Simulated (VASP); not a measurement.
# Si (Fd-3m) in VASP: further runs

Si is run at these levels: PBE; tasks: G0W0 quasiparticle levels.

Program: VASP 6.6.1. These are calculated values, not measurements. Logs are shortened: lines on timing, memory, paths and dates and some standing lists are left out, and cuts for length are marked.

**1. The cell of the first run**

It takes space group Fd-3m (No. 227, cubic). The conventional cell has a = 5.431 Å, b = 5.431 Å, c = 5.431 Å, α = 90.00°, β = 90.00°, γ = 90.00°. Within 3.1 Å of Si (site symmetry -43m) lie 4 Si at 2.35 Å.

**2. G0W0 quasiparticle levels, PBE**

File POSCAR:

```
Si
1.0
    0.0000000000      2.7155000000      2.7155000000
    2.7155000000      0.0000000000      2.7155000000
    2.7155000000      2.7155000000      0.0000000000
Si
2
Direct
    0.0000000000      0.0000000000      0.0000000000
    0.2500000000      0.2500000000      0.2500000000
```

File INCAR.step1:

```
PREC = Accurate
ENCUT = 500
EDIFF = 1E-8
ISMEAR = 0
SIGMA = 0.01
LREAL = F
LASPH = T
NELM = 100
ALGO = Normal
LWAVE = T
LCHARG = F
GGA = PE
```

File INCAR.step2:

```
PREC = Accurate
ENCUT = 500
EDIFF = 1E-8
ISMEAR = 0
SIGMA = 0.01
LREAL = F
LASPH = T
NELM = 1
ALGO = Exact
LWAVE = T
LCHARG = F
GGA = PE
NBANDS = 403
LOPTICS = T
ISTART = 1
```

File INCAR.step3:

```
PREC = Accurate
ENCUT = 500
EDIFF = 1E-8
ISMEAR = 0
SIGMA = 0.01
LREAL = F
LASPH = T
ALGO = EVGW0
LWAVE = F
LCHARG = F
GGA = PE
NELMGW = 1
NBANDS = 403
ENCUTGW = 180.0
NOMEGA = 48
PRECFOCK = Fast
ISTART = 1
NBANDSGW = 12
```

File KPOINTS:

```
regular mesh
0
Gamma
  2 2 2
```

Potentials or basis: VASP PAW PBE potentials, release 64 (Si_GW).

Command:

```console
> cat potpaw_PBE.64/Si_GW/POTCAR > POTCAR
> cp INCAR.step1 INCAR
> mpirun -np 1 vasp_std > vasp.out
> cp INCAR.step2 INCAR
> mpirun -np 1 vasp_std > vasp.out
> cp INCAR.step3 INCAR
> mpirun -np 1 vasp_std > vasp.out
```

OUTCAR:

```text
PREC = Accurate
   ENCUT = 500
   EDIFF = 1E-8
   ISMEAR = 0
   LREAL = F
   LASPH = T
   GGA = PE
   NELMGW = 1
   ENCUTGW = 180.0
   PRECFOCK = Fast
   ISTART = 1

 ion  position               nearest neighbor table
   1  0.000  0.000  0.000-   2 2.35   2 2.35   2 2.35   2 2.35
   2  0.250  0.250  0.250-   1 2.35   1 2.35   1 2.35   1 2.35

  LATTYP: Found a face centered cubic cell.
 ALAT       =     5.4310000000

  Lattice vectors:

 A1 = (   0.0000000000,   2.7155000000,   2.7155000000)
 A2 = (   2.7155000000,   0.0000000000,   2.7155000000)
 A3 = (   2.7155000000,   2.7155000000,   0.0000000000)

Analysis of symmetry for initial positions (statically):
=====================================================================
 Subroutine PRICEL returns:
 Original cell was already a primitive cell.

 Routine SETGRP: Setting up the symmetry group for a
 face centered cubic supercell.

 Subroutine GETGRP returns: Found 48 space group operations
 (whereof 24 operations were pure point group operations)
 out of a pool of 48 trial point group operations.

The static configuration has the point symmetry T_d .
 The point group associated with its full space group is O_h .

Analysis of symmetry for dynamics (positions and initial velocities):
=====================================================================
 Subroutine PRICEL returns:
 Original cell was already a primitive cell.

 Routine SETGRP: Setting up the symmetry group for a
 face centered cubic supercell.

 Subroutine GETGRP returns: Found 48 space group operations
 (whereof 24 operations were pure point group operations)
 out of a pool of 48 trial point group operations.

The dynamic configuration has the point symmetry T_d .
 The point group associated with its full space group is O_h .

 Subroutine INISYM returns: Found 48 space group operations
 (whereof 24 operations are pure point group operations),
 and found     1 'primitive' translations

----------------------------------------------------------------------------------------

                                     Primitive cell

  volume of cell :      40.0479

  direct lattice vectors                    reciprocal lattice vectors
     0.000000000  2.715500000  2.715500000    -0.184128153  0.184128153  0.184128153
     2.715500000  0.000000000  2.715500000     0.184128153 -0.184128153  0.184128153
     2.715500000  2.715500000  0.000000000     0.184128153  0.184128153 -0.184128153

  length of vectors
     3.840296929  3.840296929  3.840296929     0.318919316  0.318919316  0.318919316

  position of ions in fractional coordinates (direct lattice)
     0.000000000  0.000000000  0.000000000
     0.250000000  0.250000000  0.250000000

  ion indices of the primitive-cell ions
   primitive index   ion index
                 1           1
                 2           2

----------------------------------------------------------------------------------------

 KPOINTS: regular mesh

Automatic generation of k-mesh.
 Grid dimensions read from file:
 generate k-points for:    2    2    2

 Generating k-lattice:

  Cartesian coordinates                     Fractional coordinates (reciprocal lattice)
    -0.092064077  0.092064077  0.092064077     0.500000000  0.000000000  0.000000000
     0.092064077 -0.092064077  0.092064077     0.000000000  0.500000000  0.000000000
     0.092064077  0.092064077 -0.092064077     0.000000000  0.000000000  0.500000000

  Length of vectors
     0.159459658  0.159459658  0.159459658

  Shift w.r.t. Gamma in fractional coordinates (k-lattice)
     0.000000000  0.000000000  0.000000000

 Subroutine IBZKPT returns following result:
 ===========================================

 Found      3 irreducible k-points:

 Following reciprocal coordinates:
            Coordinates               Weight
  0.000000  0.000000  0.000000      1.000000
  0.500000  0.000000  0.000000      4.000000
  0.500000  0.500000  0.000000      3.000000
   k-points           NKPTS =      3   k-points in BZ     NKDIM =      8   number of bands    NBANDS=    403
   number of dos      NEDOS =    301   number of ions     NIONS =      2
   total plane-waves  NPLWV =  21952
   dimension x,y,z NGX =    28 NGY =   28 NGZ =   28
   dimension x,y,z NGXF=    56 NGYF=   56 NGZF=   56
   ions per type =               2
   NGX,Y,Z   is equivalent  to a cutoff of  12.12, 12.12, 12.12 a.u.
   NGXF,Y,Z  is equivalent  to a cutoff of  24.24, 24.24, 24.24 a.u.
 SYSTEM =  unknown system
   PREC   = accura    normal or accurate (medium, high low for compatibility)
   ISTART =      1    job   : 0-new  1-cont  2-samecut
   ICHARG =      0    charge: 1-file 2-atom 10-const
   ISPIN  =      1    spin polarized calculation?
   LNONCOLLINEAR =      F non collinear calculations
   LSORBIT =      F    spin-orbit coupling
   LASPH  =      T    aspherical Exc in radial PAW
   ENCUT  =  500.0 eV  36.75 Ry    6.06 a.u.   7.00  7.00  7.00*2*pi/ulx,y,z
   NELM   =     60;   NELMIN=  2; NELMDL=  0     # of ELM steps
   EDIFF  = 0.1E-07   stopping-criterion for ELM
   LREAL  =      F    real-space projection
   EDIFFG = 0.1E-06   stopping-criterion for IOM
   NSW    =      0    number of steps for IOM
   IBRION =     -1    ionic relax: 0-MD 1-quasi-New 2-CG
   NFREE  =      0    steps in history (QN), initial steepest desc. (CG)
   ISIF   =      0    stress and relaxation
   ISYM   =      3    0-nonsym 1-usesym 2-fastsym
   POTIM  = 0.5000    time-step for ionic-motion
   TEBEG  =    0.0;   TEEND  =   0.0 temperature during run
   PSTRESS=    0.0 pullay stress
   NELECT =       8.0000    total number of electrons
   NUPDOWN=      -1.0000    fix difference up-down
   EMIN   =  10.00;   EMAX   =-10.00  energy-range for DOS
   EFERMI =   0.00;   METHOD = LEGACY
   ISMEAR =     0;   SIGMA  =   0.01  broadening in eV -4-tet -1-fermi 0-gaus
   EFERMI_NEDOS =   21; number of points for ismear=-14 and -15
   IALGO  =     38    algorithm
   IMIX   =      4    mixing-type and parameters
     AMIX     =   0.40;   BMIX     =  1.00
     AMIX_MAG =   1.60;   BMIX_MAG =  1.00
  volume/ion in A,a.u.               =      20.02       135.13
  Fermi-wavevector in a.u.,A,eV,Ry     =   0.956999  1.808467 12.460868  0.915848
  Thomas-Fermi vector in A             =   2.085978
   LORBIT       =      0    0 simple, 1 ext, 2 COOP (PROOUT), +10 PAW based schemes
   GGA     = PE    functional components
   LHFCALC =     T    Hartree Fock is set to
   PRECFOCK=fast      Normal, Fast or Accurate (Low or Medium for compatibility)
   ENCUT4O =  -1.0   cutoff for four orbital integrals eV
   NKREDX  =     1    reduce k-point grid by
   NKREDY  =     1    reduce k-point grid by
   NKREDZ  =     1    reduce k-point grid by
   AEXX    =    1.0000 exact exchange contribution
   HFSCREEN=    0.0000 screening length (either q_TF or 0.3 A-1)
   HFSCREENC=   0.0000 screening length for correlation (either q_TF or 0.3 A-1)
   ENCUTFOCK=  -1.0 apply spherical cutoff to Coloumb kernel
   IVDW    =     0    specifies the selected vdW correction
   LEPSILON=     F    determine dielectric tensor
   LRPA    =     F    only Hartree local field effects (RPA)
   LRPAFORCE           =     F    calculate RPA forces
   ENCUTGW             = 180.0    cutoff for response function in eV
   ENCUTGWSOFT         = 144.0    soft cutoff for Coulomb kernel in GW response function in eV
   ENCUTLF             =  -1.0    cutoff for local field effects
   NELMGW              =     1    number of iterations in solving QP/BSE equation
   NELMHF              =     1    number of iterations in the inner HF iteration
   NKREDLFX            =     1    NKREDLFY  =   1   NKREDLFZ  =   1
 non-spin polarized calculation
 Gauss-broadening in eV      SIGMA  =   0.01
  energy-cutoff  :      500.00
  volume of cell :       40.05
 maximum number of plane-waves:      1034
 NGX is ok and might be reduce to    28
  NGX = 16; NGY = 16; NGZ = 16
   NGX = 13   NGY = 13   NGZ = 13
 maximum number of plane-waves:       229

 QP shifts <psi_nk| G(iteration)W_0 |psi_nk>: iteration 1
 for sc-GW calculations column KS-energies equals QP-energies in previous step
 and V_xc(KS)=  KS-energies - (<T + V_ion + V_H > + <T+V_H+V_ion>^1  + <V_x>^1)

 k-point   1 :       0.0000    0.0000    0.0000
  band No.  KS-energies  QP-energies   sigma(KS)   V_xc(KS)     V^pw_x(r,r')   Z            occupation Imag(sigma)

      1      -6.2523      -6.8438     -11.2767     -10.4223     -17.3022       0.6923       2.0000       1.1154
      2       5.7662       4.9835     -12.4782     -11.5012     -14.4069       0.8012       2.0000       0.0402
      3       5.7662       4.9835     -12.4782     -11.5012     -14.4069       0.8012       2.0000       0.0402
      4       5.7662       4.9835     -12.4782     -11.5012     -14.4069       0.8012       2.0000       0.0402
      5       8.2067       8.1530     -10.1021     -10.0346      -4.8654       0.7953       0.0000      -0.1269
      6       8.2067       8.1530     -10.1021     -10.0346      -4.8654       0.7953       0.0000      -0.1269
      7       8.2067       8.1530     -10.1021     -10.0346      -4.8654       0.7953       0.0000      -0.1269
      8       9.1468       9.2418     -10.8719     -10.9915      -4.9592       0.7944       0.0000      -0.2275
      9      13.3439      13.4902      -9.8086      -9.9966      -4.0787       0.7781       0.0000      -0.1439
     10      13.3439      13.4902      -9.8086      -9.9966      -4.0787       0.7781       0.0000      -0.1439
     11      13.7197      13.1090      -8.1340      -7.3707      -2.3010       0.8002       0.0000      -0.3075
     12      16.8538      16.3677      -8.6901      -8.0838      -2.0004       0.8018       0.0000      -0.6552

 k-point   2 :       0.5000    0.0000    0.0000
  band No.  KS-energies  QP-energies   sigma(KS)   V_xc(KS)     V^pw_x(r,r')   Z            occupation Imag(sigma)

      1      -3.9017      -4.6709     -11.8875     -10.8669     -16.8069       0.7536       2.0000       0.6777
      2      -1.2732      -2.2084     -11.3051     -10.1611     -14.6259       0.8175       2.0000       0.3804
      3       4.5380       3.7670     -12.1720     -11.2033     -14.2523       0.7959       2.0000       0.0548
      4       4.5380       3.7670     -12.1720     -11.2033     -14.2523       0.7959       2.0000       0.0548
      5       7.2571       7.1651     -10.1755     -10.0588      -5.0099       0.7880       0.0000      -0.1064
      6       8.9679       8.9002      -9.6699      -9.5840      -4.3806       0.7893       0.0000      -0.1428
      7       8.9679       8.9002      -9.6699      -9.5840      -4.3806       0.7893       0.0000      -0.1428
      8      13.4088      12.8438      -8.0661      -7.3793      -2.0202       0.8225       0.0000      -0.4399
      9      16.2172      16.2265     -10.1427     -10.1550      -3.7408       0.7528       0.0000      -0.3944
     10      16.2172      16.2265     -10.1427     -10.1550      -3.7408       0.7528       0.0000      -0.3944
     11      17.0059      17.0236     -10.0153     -10.0392      -3.4100       0.7425       0.0000      -0.4830
     12      17.0059      17.0236     -10.0153     -10.0392      -3.4100       0.7425       0.0000      -0.4830

 k-point   3 :       0.5000    0.5000    0.0000
  band No.  KS-energies  QP-energies   sigma(KS)   V_xc(KS)     V^pw_x(r,r')   Z            occupation Imag(sigma)

      1      -2.0869      -2.9264     -11.9495     -10.8767     -15.9723       0.7826       2.0000       0.5106
      2      -2.0869      -2.9264     -11.9495     -10.8767     -15.9723       0.7826       2.0000       0.5106
      3       2.8486       2.0879     -11.6182     -10.6595     -14.0058       0.7935       2.0000       0.1032
      4       2.8486       2.0879     -11.6182     -10.6595     -14.0058       0.7935       2.0000       0.1032
      5       6.3629       6.1232      -9.0921      -8.7948      -4.1873       0.8064       0.0000      -0.0961
      6       6.3629       6.1232      -9.0921      -8.7948      -4.1873       0.8064       0.0000      -0.0961
      7      15.8158      15.9443     -10.5394     -10.7100      -3.6953       0.7538       0.0000      -0.4622
      8      15.8158      15.9443     -10.5394     -10.7100      -3.6953       0.7538       0.0000      -0.4622
      9      16.7051      16.6811     -10.5731     -10.5429      -4.2516       0.7985       0.0000      -0.4067
     10      16.7051      16.6811     -10.5731     -10.5429      -4.2516       0.7985       0.0000      -0.4067
     11      18.1509      18.1793     -10.0781     -10.1130      -3.3531       0.8135       0.0000      -0.6117
     12      18.1509      18.1793     -10.0781     -10.1130      -3.3531       0.8135       0.0000      -0.6117
```

Run time: 22 s. Hardware: 1 thread of Intel Xeon 6975P-C (Granite Rapids), shared host; peak memory 0.26 GiB.

What came out:

```yaml
Quasiparticle_gap: 1.14 eV
Least_direct_quasiparticle_gap: 3.17 eV
Band_gap_of_the_starting_levels_on_the_mesh: 0.60 eV
Least_direct_gap_of_the_starting_levels_on_the_mesh: 2.44 eV
```

Caveat: the k points lie up to 1.00 Å⁻¹ apart; screening cutoff and mesh are small and nothing is extrapolated, so the quasiparticle values aren't converged.

(Part 1 of 2 ends here.)

A closer look at the VASP input:

There is a warning in the output of the VASP run above:

```
Automatic setting of frequency mesh for GW failed. Frequency mesh
properly not suitable for determining QP energies. Consider
increasing number of kpoints.
```

The frequency grid, with NOMEGA = 48 and OMEGAMAX left to VASP, is too coarse for a Kohn–Sham gap of 0.60 eV. The warning speaks of k-points, but it appears when OMEGAMAX/NOMEGA is more than about half the Kohn–Sham gap, and a denser frequency grid ends it on the same k mesh.

So the calculation was run again with these lines in the INCAR, and nothing else changed:

```
NOMEGA = 112
OMEGAMAX = 30
```

The warning no longer appears. A third run, with NOMEGA = 208, tests whether that is enough.

|  | first run | second run | third run |
| --- | --- | --- | --- |
| quasiparticle gap (eV) | 1.14 | 1.09 | 1.15 |
| least direct quasiparticle gap (eV) | 3.17 | 3.12 | 3.21 |

The gap is not yet settled: the two finer grids differ by 0.06 eV. VASP's default broadening (CSHIFT) shrinks with the grid's spacing, so finer grids also sharpen the poles, and the three values, 1.09 to 1.15 eV, show the uncertainty from this source. The k mesh, the bands and the response cutoff are unchanged, so this says nothing about their convergence.

All runs used VASP 6.6.1, the later ones in a build with local bug fixes that don't change this comparison. The second took 22 s on one core of an Intel Xeon 6975P-C, on a shared host.
